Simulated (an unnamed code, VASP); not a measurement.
**AlN in two plane-wave programs**

Wanted: the spread between two codes on one cell, functional and k mesh. The structure shown comes from an earlier run, which isn't shown and may have moved the atoms alone.

Main program and level: unnamed code; plane waves, with VASP 6.6.1 beside it; LDA.

**1. The starting structure**

It takes space group P6_3/mmc (No. 194, hexagonal). Conventional cell: a = 4.765 Å, b = 4.765 Å, c = 3.348 Å, α = 90.00°, β = 90.00°, γ = 120.00°. Al has 2 N at 1.67 Å nearest. Nearest to N lie 2 Al at 1.67 Å. Farther neighbours and most contacts between anions are not listed.

**2. The unnamed code: elastic constants, LDA, pair 1**

The unnamed code runs on its default PAW (the set named soft_2) files.

Elastic constants are differences of stresses under small strains, so they test the stress and the mesh.

Input file input.yaml:

```yaml
crystal:
  lattice:
    - [4.7651025842, 0.0, 0.0]
    - [-2.3825512921, 4.1266998896, 0.0]
    - [0.0, 0.0, 3.3478579114]
  atoms:
    - { symbol: Al, position: [0.3333333333, 0.6666666667, -0.0599998563] }
    - { symbol: Al, position: [0.6666666667, 0.3333333333, 0.4400001437] }
    - { symbol: "N", position: [0.3333333333, 0.6666666667, 0.4399998563] }
    - { symbol: "N", position: [0.6666666667, 0.3333333333, 0.9399998563] }
kpoints:
  mp_grid: { grid: [1, 1, 1] }
hamiltonian:
  xc: lda
scf:
  occupations: { method: gaussian, width: 0.02 }
output:
  forces: true
  stress: true
  eigenvalues: true
elastic:
  mode: relaxed_ion
  stencil: two_point
```

The run is started by

```bash
dft run input.yaml --threads 4 --pin off --max-ram 8192MiB --backend cpu --events-out ev --progress --plain --runs-dir out
```

Numbers of over 12 decimals in the logs are rounded to 6 here.

What it wrote:

```text
Engine: dft, aarch64-unknown-linux-gnu
Pseudopotentials: kind: paw
Pseudopotential: Al, paw, valence charge 3, recommended cutoff 420 eV (normal), Al.paw
Pseudopotential: N, paw, valence charge 5, recommended cutoff 420 eV (normal), N.paw
Functional definition: SPW92
  exchange = slater_x
  correlation = pw_c
Crystal: 4 atoms, lattice volume = 65.833 Å³
Basis set: ecut = 420 eV, 1277 PW (Γ)
Bands: 12, of which v1, the nominal top of the filled ones, is band 8 counted from 1 (7 counted from 0)
Symmetry: 24 space group operations
Space group: P63/mmc (ITA 194), of the structure as read, at distance tolerance 4.0e-5 Å
k-points: 1
Non-local potential: Al, projectors of the file, l = 0: 2, l = 1: 2, l = 2: 1
Non-local potential: N, projectors of the file, l = 0: 2, l = 1: 2, l = 2: 1
PAW form: soft (Blöchl's): semilocal exchange-correlation on the pseudo side does not see the compensation charge
PAW frozen core: Al, regenerated for the run's functional, and the local potential with it (the file was generated under x = pbe(κ = 0.804, μ = 0.219515), c = pbe(β = 0.066725))
PAW frozen core: N, regenerated for the run's functional, and the local potential with it (the file was generated under x = pbe(κ = 0.804, μ = 0.219515), c = pbe(β = 0.066725))
PAW one-centre angular grid: Al, 110 points (default); XC on 64 Gauss nodes
PAW one-centre angular grid: N, 110 points (default); XC on 64 Gauss nodes
Initial density: superposition of atomic densities (neutral atoms: chi_scale 0, normalization atom), corrected by the library's trained network
Initial wavefunctions: pseudopotential atomic-orbital guess
Functional: x = slater, c = lda
SCF iter   1: F=—  HF=-1771.723945 eV  |F-HF|=—  |Δ(HF+E_count)|=         —  Δρ=2.77e-2  dr2=1.60e-1  ethr=1.77e-3  ⟨swp⟩=8.0  Hψ=92  notcnv=0
preconditioner: auto → none  [insulator: Δε(μ)=1.649 eV  Ē_g=9.826 eV  σ=0.020 eV  W_gap=1.00  n_scr=8 (ndim 8)  ℏωp=18.3 eV  f_vac=0.065  D(μ)=0.00/eV (n_scr^D=0)  ε∞_Penn≈4.5]
SCF iter   2: F=—  HF=-1771.684828 eV  |F-HF|=—  |Δ(HF+E_count)|=   3.91e-2  Δρ=1.21e-2  dr2=3.02e-2  ethr=1.00e-3  ⟨swp⟩=2.0  Hψ=21  notcnv=0
SCF iter   3: F=—  HF=-1771.684702 eV  |F-HF|=—  |Δ(HF+E_count)|=   1.27e-4  Δρ=4.66e-3  dr2=1.45e-2  ethr=1.89e-4  ⟨swp⟩=2.0  Hψ=24  notcnv=0
SCF iter   4: F=—  HF=-1771.681260 eV  |F-HF|=—  |Δ(HF+E_count)|=   3.44e-3  Δρ=6.11e-4  dr2=2.39e-4  ethr=9.06e-5  ⟨swp⟩=2.0  Hψ=22  notcnv=0
SCF iter   5: F=—  HF=-1771.681219 eV  |F-HF|=—  |Δ(HF+E_count)|=   4.14e-5  Δρ=4.49e-5  dr2=1.01e-6  ethr=1.49e-6  ⟨swp⟩=2.0  Hψ=17  notcnv=0
SCF iter   6: F=—  HF=-1771.681222 eV  |F-HF|=—  |Δ(HF+E_count)|=   3.26e-6  Δρ=1.06e-5  dr2=5.45e-8  ethr=6.34e-9  ⟨swp⟩=2.0  Hψ=20  notcnv=0
SCF iter   7: F=—  HF=-1771.681222 eV  |F-HF|=—  |Δ(HF+E_count)|=   2.15e-9  Δρ=2.33e-6  dr2=3.15e-9  ethr=3.41e-10  ⟨swp⟩=2.0  Hψ=17  notcnv=0
SCF iter   8: F=—  HF=-1771.681222 eV  |F-HF|=—  |Δ(HF+E_count)|=   1.34e-9  Δρ=5.37e-7  dr2=1.66e-10  ethr=1.97e-11  ⟨swp⟩=2.0  Hψ=17  notcnv=0
SCF iter   9: F=-1771.681222 eV  HF=-1771.681222 eV  |F-HF|=0.00e0  |Δ(HF+E_count)|=  8.14e-11  Δρ=9.65e-9  dr2=4.31e-14  ethr=1.00e-12  ⟨swp⟩=4.0  Hψ=56  notcnv=0
SCF 1 converged in 9 iterations: F = -1771.681222 eV  dr2 = 4.31e-14
  greatest PAW one-centre occupation: 0.748 electrons in one spin orbital (limit 2), on the N atom at site 3 (counted from 0), in its partial waves of l = 0
Crystal: 4 atoms, lattice volume = 65.701 Å³
Symmetry: 8 space group operations
Initial density: handed on by an earlier stage of this run
Initial wavefunctions: pseudopotential atomic-orbital guess (no wavefunctions were taken with the density)
iter 1 solved again at ethr=1.46e-5 eV; its pass at ethr=3.10e-3 eV (dr2=2.34e-3 eV) is discarded
[...]
preconditioner: auto → none  [insulator: Δε(μ)=1.746 eV  Ē_g=9.792 eV  σ=0.020 eV  W_gap=1.00  n_scr=8 (ndim 8)  ℏωp=18.3 eV  f_vac=0.095  D(μ)=0.00/eV (n_scr^D=0)  ε∞_Penn≈4.5]
[...]
SCF 32 converged in 8 iterations: F = -1771.681184 eV  dr2 = 2.57e-14
relax step   1: F+E_penalty+E_count = -1771.68118356 eV  Δ(F+E_penalty+E_count) = +0.000e0 eV  max|allowed force component| = 3.282e-5 eV/Å  Δτ_max = 0.0000 Å  (8 SCF iters, accepted)
[...]
SCF 33 converged in 2 iterations: F = -1771.681184 eV  dr2 = 5.55e-15
[...]
SCF iter   2: F=—  HF=-1771.681194 eV  |F-HF|=—  |Δ(HF+E_count)|=   4.40e-5  Δρ=2.03e-4  dr2=1.78e-5  ethr=6.35e-7  ⟨swp⟩=1.0  Hψ=12  notcnv=0
SCF iter   3: F=—  HF=-1771.681188 eV  |F-HF|=—  |Δ(HF+E_count)|=   6.04e-6  Δρ=1.62e-5  dr2=1.28e-7  ethr=1.12e-7  ⟨swp⟩=2.0  Hψ=18  notcnv=0
SCF iter   4: F=—  HF=-1771.681184 eV  |F-HF|=—  |Δ(HF+E_count)|=   4.83e-6  Δρ=5.41e-6  dr2=1.59e-8  ethr=8.00e-10  ⟨swp⟩=2.0  Hψ=20  notcnv=0
SCF iter   5: F=—  HF=-1771.681184 eV  |F-HF|=—  |Δ(HF+E_count)|=   4.71e-9  Δρ=2.88e-6  dr2=5.38e-9  ethr=9.94e-11  ⟨swp⟩=2.0  Hψ=17  notcnv=0
SCF iter   6: F=—  HF=-1771.681184 eV  |F-HF|=—  |Δ(HF+E_count)|=   1.55e-9  Δρ=4.45e-7  dr2=6.73e-11  ethr=3.37e-11  ⟨swp⟩=3.0  Hψ=23  notcnv=0
SCF iter   7: F=—  HF=-1771.681184 eV  |F-HF|=—  |Δ(HF+E_count)|=  1.52e-11  Δρ=3.29e-8  dr2=4.92e-13  ethr=4.20e-13 (applied; sched 1.00e-12)  ⟨swp⟩=3.0  Hψ=21  notcnv=0
SCF iter   8: F=-1771.681184 eV  HF=-1771.681184 eV  |F-HF|=4.55e-13  |Δ(HF+E_count)|=    0.00e0  Δρ=3.39e-9  dr2=6.99e-15  ethr=1.00e-12  ⟨swp⟩=5.0  Hψ=41  notcnv=0
SCF 34 converged in 8 iterations: F = -1771.681184 eV  dr2 = 6.99e-15
relax step   1: F+E_penalty+E_count = -1771.68118356 eV  Δ(F+E_penalty+E_count) = +0.000e0 eV  max|allowed force component| = 3.283e-5 eV/Å  Δτ_max = 0.0000 Å  (8 SCF iters, accepted)
iter 1 solved again at ethr=1.00e-12 eV; its pass at ethr=3.10e-3 eV (dr2=9.71e-14 eV) is discarded
SCF iter   1: F=—  HF=-1771.681184 eV  |F-HF|=—  |Δ(HF+E_count)|=         —  Δρ=3.59e-9  dr2=7.67e-15  ethr=1.00e-12  ⟨swp⟩=1.0  Hψ=84  notcnv=0
SCF iter   2: F=-1771.681184 eV  HF=-1771.681184 eV  |F-HF|=0.00e0  |Δ(HF+E_count)|=  2.27e-13  Δρ=1.55e-9  dr2=8.58e-16  ethr=1.00e-12  ⟨swp⟩=4.0  Hψ=40  notcnv=0
SCF 35 converged in 2 iterations: F = -1771.681184 eV  dr2 = 8.58e-16
WARN: C11 and the rest of its column (C11 to C61, from strain 11), every constant that the crystal's symmetry builds from them, which can be the whole tensor where fewer than six strains are applied, and every modulus and the stability verdict built on them may be wrong in sign or size. Seen: in the pair of strain-11 cells at ±0.0020; in the cell at +0.0020 the ions' relaxation parts from the harmonic prediction from its forces and displacements by 8468 %; the limit at this strain's size is 2.00 %. Do: rerun the whole batch at denser k-point meshes (`kpoints.mp_grid`) until the constants change by less than you need. [rest of the remark cut]
SCF converged after 9 iterations
Free energy (F): -1771.681222 eV
Harris-Foulkes:  -1771.681222 eV  (|F-HF|=0.00e0)
Internal energy: -1771.681222 eV  (E = F + TS)
E sigma→0 (E₀):  -1771.681222 eV
Fermi energy:    3.168883 eV
--- Per-component energies (eV) ---
  E_band       = -31.060438
  E_kinetic    = 315.209605
  E_local      = -697.711131  (includes V_loc(G=0)·N_el)
  E_nonlocal   = 114.125272
  E_hartree    = 248.044579
  E_xc         = -195.399082
  E_vxc        = -207.964970  (∫ρ·V_xc dr)
  E_paw        = -1125.779386  (= ΣΔE_a)
  E_vpaw       = -50.808571  (= ΣTr[D̂ρ^β])
  E_aug_tail   = 0.000196  (compensation charges beyond the density's cutoff)
  E_ewald      = -430.442796
  E_core_change = 0.271521  (= ΣΔE_core)
  E_smearing   = -0.000000  (= −TS)
  E_closure    = 0.000000  (closes the sum)
  Σ components = -1771.681222   (vs F -1771.681222, Δ=0.00e0)
--- Forces (eV/Å), atoms counted from 1 ---
  atom   1  Al     0.00000000    -0.00000000     0.00000000
  atom   2  Al     0.00000000     0.00000000     0.00000000
  atom   3  N     -0.00000000     0.00000000     0.00000000
  atom   4  N     -0.00000000    -0.00000000     0.00000000
  max |Σ_I F_I| component: 4.58e-24 eV/Å
--- Stress (GPa, compression-positive) ---
        0.014932      -0.000000       0.000000
        0.000000       0.014932       0.000000
        0.000000       0.000000       0.002108
  P = ⅓ Tr σ = 0.0107 GPa (0.107 kbar)
--- Band table (eV) ---
  k-point 0: bands = [... 4 lower, -0.1557, 0.8199, 2.2905, 2.2905, 4.0471, 7.9499, 9.7270, 9.7270]
--- Elastic constants: 3 strain directions × 2 members + reference (group order 24) ---
  dense FFT box of the reference and of every strained cell: 32×32×24
  strains applied: 11, 33, 23; error gains: componentwise 1.00 (the most a stress slope's error grows in a printed constant), spectral 1.41 (1 for all six strains in a standard setting)
  C = ∂σ_k/∂η_j (tension-positive GPa; Voigt order 11 22 33 23 13 12):
     -5704.452   2510.696     37.408      0.000      0.000     -0.000
      2510.696  -5704.452     37.408      0.000      0.000      0.000
    -10421.222 -10421.222   1002.668      0.000      0.000      0.000
         0.000      0.000      0.000     44.630      0.000      0.000
         0.000      0.000      0.000      0.000     44.630      0.000
        -0.000      0.000     -0.000      0.000      0.000  -4107.574
  reference stress σ⁰ (GPa):     -0.015     -0.015     -0.002     -0.000     -0.000      0.000
  C* (energy form; C + prestress term) asymmetry max|C*_kj − C*_jk| = 1.046e4 GPa — a small one proves nothing (zero by symmetry where the batch's group is 432, −43m or m−3m); a large one is finite-difference/SCF noise where every solve meets its electron count
  moduli (Voigt/Reuss/Hill, GPa): K = -2905.83/-2917.08/-2911.45   G = -972.54/112.03/-430.25   E = -1230.16   ν = 0.430
  mechanically stable: NO (min eigenvalue of sym C = -8731.92 GPa)
  harmonic check of the ions' relaxations: strain 11: 1 of 1 pair far from harmonic (see the warning)
  the stresses are not corrected for the forces that the relaxations left standing (`elastic.f_tol`)
  strain η (Voigt 11):  stress-route row diagonal C_11 = -5704.45 GPa, energy-path curvature d²(F+E_count+ΔE)/dδ²/Ω₀ = -463798.36 GPa
         δ    σ_11 (GPa)             F (eV)   n_scf  n_hpsi   n_pw
    -2.000e-3       8.2950       -1771.7897333       2     133   1277   relax 13 steps, max|allowed force component| 2.84e-6 eV/Å
     2.000e-3     -14.5228       -1772.3340939       2     149   1277   relax 13 steps, max|allowed force component| 8.88e-6 eV/Å
  strain η (Voigt 33):  stress-route row diagonal C_33 = 1002.67 GPa, energy-path curvature d²(F+E_count+ΔE)/dδ²/Ω₀ = 1005.58 GPa
         δ    σ_33 (GPa)             F (eV)   n_scf  n_hpsi   n_pw
    -2.000e-3      -2.0240       -1771.6806123       8     254   1277   relax 0 steps, max|allowed force component| 2.21e-23 eV/Å
     2.000e-3       1.9866       -1771.6801742       5     201   1277   relax 0 steps, max|allowed force component| 4.63e-23 eV/Å
  strain η (Voigt 23):  stress-route row diagonal C_44 = 44.63 GPa, energy-path curvature d²(F+E_count+ΔE)/dδ²/Ω₀ = 44.83 GPa
         δ    σ_23 (GPa)             F (eV)   n_scf  n_hpsi   n_pw
    -2.000e-3      -0.0893       -1771.6811836       2     138   1277   relax 1 steps, max|allowed force component| 3.28e-5 eV/Å
     2.000e-3       0.0893       -1771.6811836       2     138   1277   relax 1 steps, max|allowed force component| 3.28e-5 eV/Å
```

Run time: 6.8 s. Hardware: 4 threads of Arm Neoverse N1, shared host; peak memory 0.26 GiB.

Reading the cycles: dr2 is the Hartree energy of the density residual (eV), the measure of convergence; HF is the Harris–Foulkes estimate of the energy, which meets the free energy F at convergence.

**Correction: too coarse a k mesh for elastic constants**

The run discussed here is shown in a later part, not in this one.

The elastic constants of VASP's elastic run of AlN at LDA with a volume of 16.46 Å³ an atom come from the Γ point alone. They are small differences of stresses, which magnify any error of sampling. VASP doesn't warn of that. The tensor has a negative eigenvalue, which would make the crystal mechanically unstable.

Below, "first run" is VASP's elastic run of AlN at LDA with a volume of 16.46 Å³ an atom. The reruns have denser meshes. The cell needs mending first: a single point on a 12×12×14 mesh shows a stress of up to 31.4 GPa on it. It is relaxed there (ISIF = 3; on 4 ranks, 3 runs), which takes its volume from 16.46 to 9.54 Å³ an atom, and the series runs on that cell. The relaxation frees the cell's shape and the atoms too, within their symmetry. So the new constants are those of the relaxed structure (space group No. 194), which lies 1.291 eV an atom below the first run's on that mesh, and needn't be the material's lowest. Changes from the first run's INCAR to the rerun's:

```diff
+KPAR = 2
```

The rerun's KPOINTS:

```
Automatic mesh
0
Gamma
12 12 8
0 0 0
```

KPAR sets how the ranks divide the work, and VASP may round the number of bands up to suit it. The runs side by side:

| run | k mesh | volume (Å³/atom) | C11 (GPa) | C33 (GPa) | C12 (GPa) | C66 (GPa) |
| --- | --- | --- | --- | --- | --- | --- |
| first run | 1×1×1 | 16.46 | 2.1 | 1058.2 | 20.1 | -9.0 |
| the same again | 1×1×1 | 16.46 | 2.1 | 1058.2 | 20.1 | -9.0 |
| test | 8×8×6 | 9.54 | 371.2 | 332.1 | 205.5 | 82.9 |
| rerun | 12×12×8 | 9.54 | 371.2 | 332.1 | 205.5 | 82.9 |

The last two rows agree within 0.1 GPa, so the tabulated values have converged to about that. The first run was on 2 MPI ranks of Intel Xeon at 3.10GHz (Skylake/Cascade Lake), shared host. The later ones used another build of VASP 6.6.1, on AMD EPYC (Zen 4) in virtual machines on shared hosts.

C11 goes from 2.1 to 371.2 GPa, C33 goes from 1058.2 to 332.1 GPa, C12 goes from 20.1 to 205.5 GPa and C66 goes from -9.0 to 82.9 GPa. The rerun's tensor is that of a stable crystal, so the instability came from the set-up. The first constants, modes and cell are no properties of AlN. The unnamed code's run of that pair had the same setting and wasn't repeated, so the pair only shows how the two programs differ on such a set-up.

(Part 1 of 3 ends here.)

[Lines on the potential files, build, host, timing and source positions are cut from VASP's logs without a mark.]

[Logs are printed without paths, hosts, clocks, repeated set-up lines and the standing remarks that a program may print on its own settings, such as how far it seeks lower states.]

[Hosts, paths, dates, database ids (printed as entryN), source tags and the programs' standing remarks are cut or masked in the printed files.]

[VASP runs that did not converge can be left out without a line of their own.]
